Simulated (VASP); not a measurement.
Input of a VASP 6.6.1 run:

Contents of INCAR:

```
SYSTEM = SnTeS
ALGO = Normal ; DIPOL = 0.5 0.5 0.500
EDIFF = 1E-6 ; EDIFFG = -0.005
ENCUT = 600 ; GGA = PE
IBRION = 2 ; IDIPOL = 3
ISIF = 3 ; ISMEAR = -1
LASPH = .TRUE. ; LCHARG = .FALSE.
LDIPOL = .TRUE. ; LREAL = .FALSE.
LWAVE = .FALSE. ; NELM = 100
NSW = 80 ; PREC = Accurate
SIGMA = 0.02
```

Contents of KPOINTS:

```
k-points
0
G
  12 12 1
  0 0 0
```

POSCAR

```
SnTeS
1.0
    3.9060735200      0.0000000000      0.0000000000
   -1.9530367600      3.3827588974      0.0000000000
    0.0000000000      0.0000000000     18.0000000000
Sn S Te
1 1 1
Direct
    0.0000000000      0.0000000000      0.5000000000
    0.3333333333      0.6666666667      0.5881770118
    0.6666666667      0.3333333333      0.4118229882
```

Potentials or basis: VASP PAW PBE potentials, release 64 (Sn_d, S, Te).

Run with:

```console
$ cat potpaw_PBE.64/Sn_d/POTCAR potpaw_PBE.64/S/POTCAR potpaw_PBE.64/Te/POTCAR > POTCAR
$ mpirun -np 1 vasp_std > vasp.out
```

Task: What does it give for the space group after relaxing (to 0.1 Å)?

Result: P3m1 (No. 156).

Task: What does it give for the relaxed cell?

Result: a = 3.896 Å, b = 3.896 Å, c = 18.487 Å, α = 90.00°, β = 90.00°, γ = 120.00°.

Task: Predict the band gap on the k mesh.

Result: Zero (bands 13 and 14 overlap by 0.46 eV).

Step by step:
| step | energy change (eV) | largest force (eV/Å) | pressure (GPa) | volume (Å³) |
| --- | --- | --- | --- | --- |
| 1 | 0.0000 | 3.0801 | 1.28 | 237.84 |
| 2 | -0.2747 | 0.3575 | -1.15 | 260.33 |
| 3 | -0.3005 | 0.4943 | -0.73 | 254.42 |
| 4 | -0.3452 | 0.1943 | 0.05 | 243.65 |
| 5 | -0.3452 | 0.1944 | 0.05 | 243.68 |
| 6 | -0.3513 | 0.1250 | 0.03 | 243.17 |
| 7 | -0.3520 | 0.1339 | 0.02 | 242.88 |
| 8 | -0.3520 | 0.1279 | 0.02 | 242.91 |
| 9 | -0.3528 | 0.0079 | -0.02 | 243.26 |
| 10 | -0.3528 | 0.0063 | -0.02 | 243.27 |
| 11 | -0.3528 | 0.0062 | 0.01 | 242.94 |
| 12 | -0.3528 | 0.0032 | 0.00 | 243.00 |

Caveat: the relaxation moved the vacuum too, so the length across it says nothing of the material; spin-orbit coupling is left out, which moves the levels of the heavy elements.

Time and hardware: the PBE cell relaxation behind this (3 atoms in its input) took 20 min (wall time) on one MPI rank of AMD EPYC 7R43 (Zen 3). The host was shared, so the time is rough.

A second look at the settings:

There is a fault in the input of the VASP run above. ISIF = 3 relaxes the whole cell, including the vector across the vacuum. That length has no physical value to relax to, so the relaxed volume means nothing, and if the vacuum shrinks the periodic images begin to interact. Only the in-plane vectors should relax.

So the calculation was run again with this line in the INCAR, all else as before:

```
LATTICE_CONSTRAINTS = .TRUE. .TRUE. .FALSE.
```

|  | first run | second run |
| --- | --- | --- |
| length of the vector across the vacuum (Å) | 18.487 | 18.000 |
| relaxed length of the first cell vector (Å) | 3.896 | 3.896 |
| relaxed length of the second cell vector (Å) | 3.896 | 3.896 |

The first run's third vector and volume are artefacts of the relaxation. The in-plane vectors agree to 0.002 Å, so those stand.

Both runs used VASP 6.6.1, the later one in a build with local bug fixes that don't change this comparison. The second took 11 min on one core of an Intel Xeon 6975P-C, on a shared host.
